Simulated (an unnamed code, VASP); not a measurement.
# W2N: VASP beside the unnamed code, part 2 of 2

Aim: how closely do two programs agree when they are given the same cell, functional and k mesh? The cell is taken from a series of runs on this material, whose earlier steps may have relaxed, scaled, displaced or heated it; both programs get it as it stands.

VASP 6.6.1 and the unnamed code.

So far: The structure; VASP: zone-centre phonons, PBE.

## Step 3: unnamed code: zone-centre phonons, PBE

Level of this step: the unnamed code beside VASP: Kohn-Sham DFT, plane waves, PBE (unnamed code).

The unnamed code runs on its PAW soft_1 files.

The same cell, functional, mesh and smearing now go to the unnamed code, which takes its cutoff from its data sets.

input.yaml

```yaml
crystal:
  lattice:
    - [2.7796736243, 0.0, 0.0]
    - [-1.3898368121, 2.4072679729, 0.0]
    - [0.0, 0.0, 29.6237063742]
  atoms:
    - { symbol: "N", position: [0.0, 0.0, 0.3375674831] }
    - { symbol: W, position: [0.3333333333, 0.6666666667, 0.3866995686] }
    - { symbol: W, position: [0.6666666667, 0.3333333333, 0.2884353976] }
  periodic: [true, true, false]
kpoints:
  mp_grid: { grid: [18, 18, 1] }
hamiltonian:
  xc: pbe
  pseudopotentials: { kind: paw, paw: { folder: soft_1 } }
scf:
  occupations: { method: methfessel_paxton, width: 0.2 }
output:
  eigenvalues: true
phonons:
  method: dfpt
```

Run with:

```
> dft run input.yaml --threads 4 --pin off --max-ram 16384MiB --backend cpu --events-out ev --progress --plain --runs-dir out
```

Numbers of over 12 decimals in the logs are rounded to 6 here.

The program printed:

```text
Warning: crystal.symmetry: narrowed to the stabiliser of the run's FFT grids — unitary ops 12 → 6. A phonons.method: dfpt run fills in the rows of the dynamical matrix that it does not solve by its symmetry operations, which is exact only for operations that map its FFT grids onto themselves: filled in by any other, the frequencies could depend on the order in which like atoms are typed, or, by more than the grids' own error, on where the crystal sits among the grids' points. Excluded: 6 operations. The run can therefore solve more perturbations, solve them on more k-points, or both, and cost more. [rest of the remark cut]
Engine: dft, aarch64-unknown-linux-gnu
Pseudopotentials: kind: paw
Pseudopotential: N, paw, valence charge 5, recommended cutoff 420 eV (normal), soft_1/N.paw
Pseudopotential: W, paw, valence charge 14, recommended cutoff 420 eV (normal), soft_1/W.paw
Functional definition: PBE
  parameter kappa = 0.804
  parameter beta = 0.066725
  exchange = pbe_x(kappa = kappa, mu = beta*pi^2/3)
  correlation = pbe_c(beta = beta)
Crystal: 3 atoms, lattice volume = 198.225 Å³
Basis set: ecut = 420 eV, 3891 PW (Γ), exchange–correlation on 40×40×400 points (8 copies of the dense FFT grid, shifted against one another)
Bands: 21, of which v1, the nominal top of the filled ones, is band 17 counted from 1 (16 counted from 0)
Symmetry: 12 space group operations
k-points: 91 of 324 (irreducible under 2 space group operations, time reversal used)
Non-local potential: N, projectors of the file, l = 0: 2, l = 1: 2, l = 2: 1
Non-local potential: W, projectors of the file, l = 0: 3, l = 1: 2, l = 2: 2, l = 3: 1
PAW form: soft (Blöchl's): semilocal exchange-correlation on the pseudo side does not see the compensation charge
PAW one-centre angular grid: N, 110 points (default); XC on 64 Gauss nodes
PAW one-centre angular grid: W, 590 points (default); XC on 64 Gauss nodes
Initial density: superposition of atomic densities (neutral atoms: chi_scale 0, normalization atom)
Initial wavefunctions: pseudopotential atomic-orbital guess
Functional: x = pbe(κ = 0.804, μ = 0.219515), c = pbe(β = 0.066725)
SCF iter   1: F=—  HF=-21154.823025 eV  |F-HF|=—  |Δ(HF+E_count)|=         —  Δρ=5.46e-2  dr2=7.90e0  ethr=3.10e-3  ⟨swp⟩=11.7  Hψ=15853  notcnv=0
preconditioner: auto → LDOS  [metal: Δε(μ)=0.067 eV  Ē_g=8.255 eV  σ=0.200 eV  W_gap=0.28  n_scr=18 (ndim 8)  ℏωp=10.9 eV  f_vac=0.737  D(μ)=2.05/eV (n_scr^D=12)  β→1.0]
SCF iter   2: F=—  HF=-21153.203940 eV  |F-HF|=—  |Δ(HF+E_count)|=    1.62e0  S|Δr|=    0.00e0  Δρ=2.55e-2  dr2=9.55e-1  ethr=3.10e-3  ⟨swp⟩=4.2  Hψ=6351  notcnv=0  defer=23
SCF iter   3: F=—  HF=-21152.964823 eV  |F-HF|=—  |Δ(HF+E_count)|=   2.39e-1  S|Δr|=    0.00e0  Δρ=4.30e-3  dr2=3.90e-2  ethr=2.89e-3  ⟨swp⟩=3.3  Hψ=4998  notcnv=0
SCF iter   4: F=—  HF=-21152.966255 eV  |F-HF|=—  |Δ(HF+E_count)|=   1.43e-3  S|Δr|=    0.00e0  Δρ=1.53e-3  dr2=8.35e-3  ethr=1.18e-4  ⟨swp⟩=3.3  Hψ=4203  notcnv=0
SCF iter   5: F=—  HF=-21152.964726 eV  |F-HF|=—  |Δ(HF+E_count)|=   1.53e-3  S|Δr|=    0.00e0  Δρ=4.35e-4  dr2=3.04e-4  ethr=2.53e-5  ⟨swp⟩=3.7  Hψ=4317  notcnv=0
SCF iter   6: F=—  HF=-21152.964876 eV  |F-HF|=—  |Δ(HF+E_count)|=   1.50e-4  S|Δr|=    0.00e0  Δρ=1.19e-4  dr2=5.21e-5  ethr=9.21e-7  ⟨swp⟩=3.9  Hψ=4696  notcnv=0
SCF iter   7: F=—  HF=-21152.964882 eV  |F-HF|=—  |Δ(HF+E_count)|=   6.35e-6  S|Δr|=    0.00e0  Δρ=3.52e-5  dr2=4.73e-6  ethr=1.58e-7  ⟨swp⟩=3.9  Hψ=3774  notcnv=0
SCF iter   8: F=—  HF=-21152.964886 eV  |F-HF|=—  |Δ(HF+E_count)|=   3.42e-6  S|Δr|=    0.00e0  Δρ=1.13e-5  dr2=2.57e-7  ethr=1.43e-8  ⟨swp⟩=3.9  Hψ=4683  notcnv=0
SCF iter   9: F=—  HF=-21152.964864 eV  |F-HF|=—  |Δ(HF+E_count)|=   2.20e-5  S|Δr|=    0.00e0  Δρ=2.50e-6  dr2=2.28e-8  ethr=7.80e-10  ⟨swp⟩=3.9  Hψ=4515  notcnv=0
SCF iter  10: F=—  HF=-21152.964864 eV  |F-HF|=—  |Δ(HF+E_count)|=   2.45e-8  S|Δr|=    0.00e0  Δρ=4.76e-7  dr2=3.97e-10  ethr=6.92e-11  ⟨swp⟩=3.9  Hψ=4167  notcnv=0
SCF iter  11: F=—  HF=-21152.964864 eV  |F-HF|=—  |Δ(HF+E_count)|=   5.16e-9  S|Δr|=    0.00e0  Δρ=1.20e-7  dr2=1.85e-11  ethr=1.20e-12  ⟨swp⟩=4.3  Hψ=5044  notcnv=0
SCF iter  12: F=-21152.964864 eV  HF=-21152.964864 eV  |F-HF|=3.64e-12  |Δ(HF+E_count)|=  2.51e-10  S|Δr|=    0.00e0  Δρ=3.71e-8  dr2=2.47e-12  ethr=1.00e-12  ⟨swp⟩=15.4  Hψ=16212  notcnv=0
SCF 1 converged in 12 iterations: F = -21152.964864 eV  dr2 = 2.47e-12
  greatest PAW one-centre occupation: 0.999 electrons in one spin orbital (limit 2), on the W atom at site 2 (counted from 0), in its partial waves of l = 0
DFPT response loops at Γ: preconditioner auto → none (partly filled bands, converged f_vac=0.740); β = 0.50; Broyden in place of MSR1
SCF converged after 12 iterations
Stability not checked: this state was not tested for a lower state beside it, because cold or Methfessel-Paxton smearing, or corrected tetrahedra, fill the levels in a way that the test cannot read (fill_not_monotonic; see scf.lower_state_search)
Free energy (F): -21152.964864 eV
Harris-Foulkes:  -21152.964864 eV  (|F-HF|=3.64e-12)
Internal energy: -21152.966404 eV  (E = F + TS)
E sigma→0 (E₀):  -21152.965249 eV
Entropy (-TS):   0.001540 eV (0.513 meV/atom)
Fermi energy:    -5.300291 eV
--- Per-component energies (eV) ---
  E_band       = -1032.249679
  E_kinetic    = 969.744125
  E_local      = -86269.362997  (includes V_loc(G=0)·N_el)
  E_nonlocal   = -15.183629
  E_hartree    = 42580.530498
  E_xc         = -591.841941
  E_vxc        = -534.107494  (∫ρ·V_xc dr)
  E_paw        = -17283.363065  (= ΣΔE_a)
  E_vpaw       = -344.401641  (= ΣTr[D̂ρ^β])
  E_aug_tail   = 0.001110  (compensation charges beyond the density's cutoff)
  E_ewald      = 39456.509495
  E_smearing   = 0.001540  (= −TS)
  E_closure    = 0.000000  (closes the sum)
  Σ components = -21152.964864   (vs F -21152.964864, Δ=0.00e0)
--- Band table (eV; the first three rows and the last of 91) ---
  k-point 0: bands = [... 13 lower, -6.7051, -6.5628, -6.4336, -6.3027, -6.3027, -4.6199, -4.6199, -3.6163]
  k-point 1: bands = [... 13 lower, -6.9599, -6.6114, -6.5493, -6.1826, -6.0245, -4.7679, -4.6501, -3.5403]
  k-point 2: bands = [... 13 lower, -7.5378, -6.7432, -6.4376, -5.8270, -5.8197, -4.9958, -4.6501, -3.4021]
  k-point 90: bands = [... 13 lower, -7.2748, -7.0760, -6.6307, -5.1348, -4.0690, -3.6163, -2.2385, -2.0012]
--- Phonons (Γ-DFPT): 6 representative perturbations + reference, on 91 of 324 k-points (Σ response iterations 33) ---
  ASR residual: 7.946e-5 → 0.000e0 eV/Å²; symmetrization residual: 1.118e-5 eV/Å²
  The last average, over the group as it would stand without the narrowing to the FFT grids, took up to 6.837e-7 eV/Å² of the zone centre's force constants
  ASR residual per site (eV/Å²): 7.95e-5 4.88e-5 4.75e-5
  Γ frequencies (cm⁻¹): 0.00 0.00 0.00 88.10 88.10 147.13 305.55 305.55 573.85
  non-analytic LO–TO correction: not included (Born effective charges unavailable; polar crystals: no LO–TO splitting at Γ)
```

It took 91 s on 4 threads of Arm Neoverse V1, shared host; peak memory 1.3 GiB.

## Step 4: Differences

Known differences besides the potentials themselves: the unnamed code cuts the interaction across the vacuum, VASP repeats the sheet with a dipole correction (LDIPOL); the data sets hold 33 valence electrons in the unnamed code (on its PAW soft_1 files) and 17 in VASP; the cutoff is 420 eV in the unnamed code and 600 eV in VASP. Total energies have different zeros and are not compared.

Both answers:

```tsv
quantity	unnamed code	VASP	difference
frequency 1 of the sorted lists (cm⁻¹)	0.0	-40.2	+40.2
```

That frequency is where the two lists differ most. Here are all the zone-centre modes by rising frequency (cm⁻¹; imaginary ones negative). Three are rigid translations and should lie at zero:

```tsv
program	modes
unnamed code	0.0, 0.0, 0.0, 88.1, 88.1, 147.1, 305.6, 305.6, 573.9
VASP	-40.2, -0.1, -0.1, 90.1, 90.1, 149.4, 318.7, 318.7, 538.1
```

Not compared: the zone-centre modes one by one (VASP has an acoustic mode far from zero). Where the cell holds vacuum, a pressure given here is an average over it and none of the material.

## Step 5: Outcome

| Quantity | Value |
| --- | --- |
| difference in frequency 1 of the sorted lists (zone-centre phonons, PBE) | 40 cm⁻¹ |

In words: The difference in frequency 1 of the sorted lists is 40 cm⁻¹ (zone-centre phonons, PBE). The data sets hold unlike numbers of valence electrons (33 in the unnamed code and 17 in VASP), so part of the differences may come from the potentials. What causes the difference of the zone-centre phonons, PBE pair stays open here. Such differences can come from data sets, numerical settings and the points named under the comparisons, not from the functional's error against experiment.

## Rerun: the dipole correction in a response run

The run discussed here is from an earlier part, so its input isn't shown above.

The input of VASP's phonon run of W2N at PBE combines linear response (IBRION = 8) with the dipole correction (LDIPOL). VASP doesn't warn of that, but in this version the combination can spoil the modes that move atoms along the normal. The modes show it: a free slab can be moved in any direction at no cost, so three of them must be zero, yet only two lie within 10 cm⁻¹ of zero.

The rerun leaves the dipole correction out. Changes to INCAR:

```diff
-LDIPOL = .TRUE.
-IDIPOL = 3
-DIPOL = 0.5 0.5 0.338
-LVHAR = .TRUE.
-KPAR = 2
+KPAR = 8
```

KPAR shares the k points among the ranks. The runs of the test:

| run | LDIPOL |
| --- | --- |
| first run | on |
| rerun | off |
| finite displacements | on |

The modes in cm⁻¹, with imaginary ones negative and each column sorted, so that a row need not be the same vibration throughout:

| no. | first run | rerun | finite displacements | unnamed code, unchanged |
| --- | --- | --- | --- | --- |
| 1 | -40.2 | -0.1 | -0.1 | 0.0 |
| 2 | -0.1 | -0.1 | -0.1 | 0.0 |
| 3 | -0.1 | -0.1 | -0.1 | 0.0 |
| 4 | 90.1 | 90.1 | 90.1 | 88.1 |
| 5 | 90.1 | 90.1 | 90.1 | 88.1 |
| 6 | 149.4 | 149.4 | 149.4 | 147.1 |
| 7 | 318.7 | 318.7 | 318.7 | 305.6 |
| 8 | 318.7 | 318.7 | 318.7 | 305.6 |
| 9 | 538.1 | 588.9 | 589.4 | 573.9 |

Finite displacements (IBRION = 6) are an independent check, and do work with the dipole correction. Row by row, the rerun and that check differ by at most 0.5 cm⁻¹. The first run was on 2 MPI ranks of AMD EPYC 7R43 (Zen 3), shared host. The new runs used another build of VASP 6.6.1, on 8 MPI ranks of AMD EPYC (Zen 3) in a virtual machine, shared host.

Row by row, the first run and the rerun differ most at no. 1 (-40.2 against -0.1 cm⁻¹) and no. 9 (538.1 against 588.9 cm⁻¹). Row by row, the rerun and the unnamed code differ most at no. 7 (318.7 against 305.6 cm⁻¹), no. 8 (318.7 against 305.6 cm⁻¹) and no. 9 (588.9 against 573.9 cm⁻¹). These values supersede the first ones. Other numbers and conclusions above still rest on the first settings, and may be off too.

[Lines on the potential files, build, host, timing and source positions are cut from VASP's logs without a mark.]

[Logs are printed without paths, hosts, clocks, repeated set-up lines and the standing remarks that a program may print on its own settings, such as how far it seeks lower states.]

[Hosts, paths, dates, database ids (printed as entryN), source tags and the programs' standing remarks are cut or masked in the printed files.]

[VASP runs that did not converge can be left out without a line of their own.]
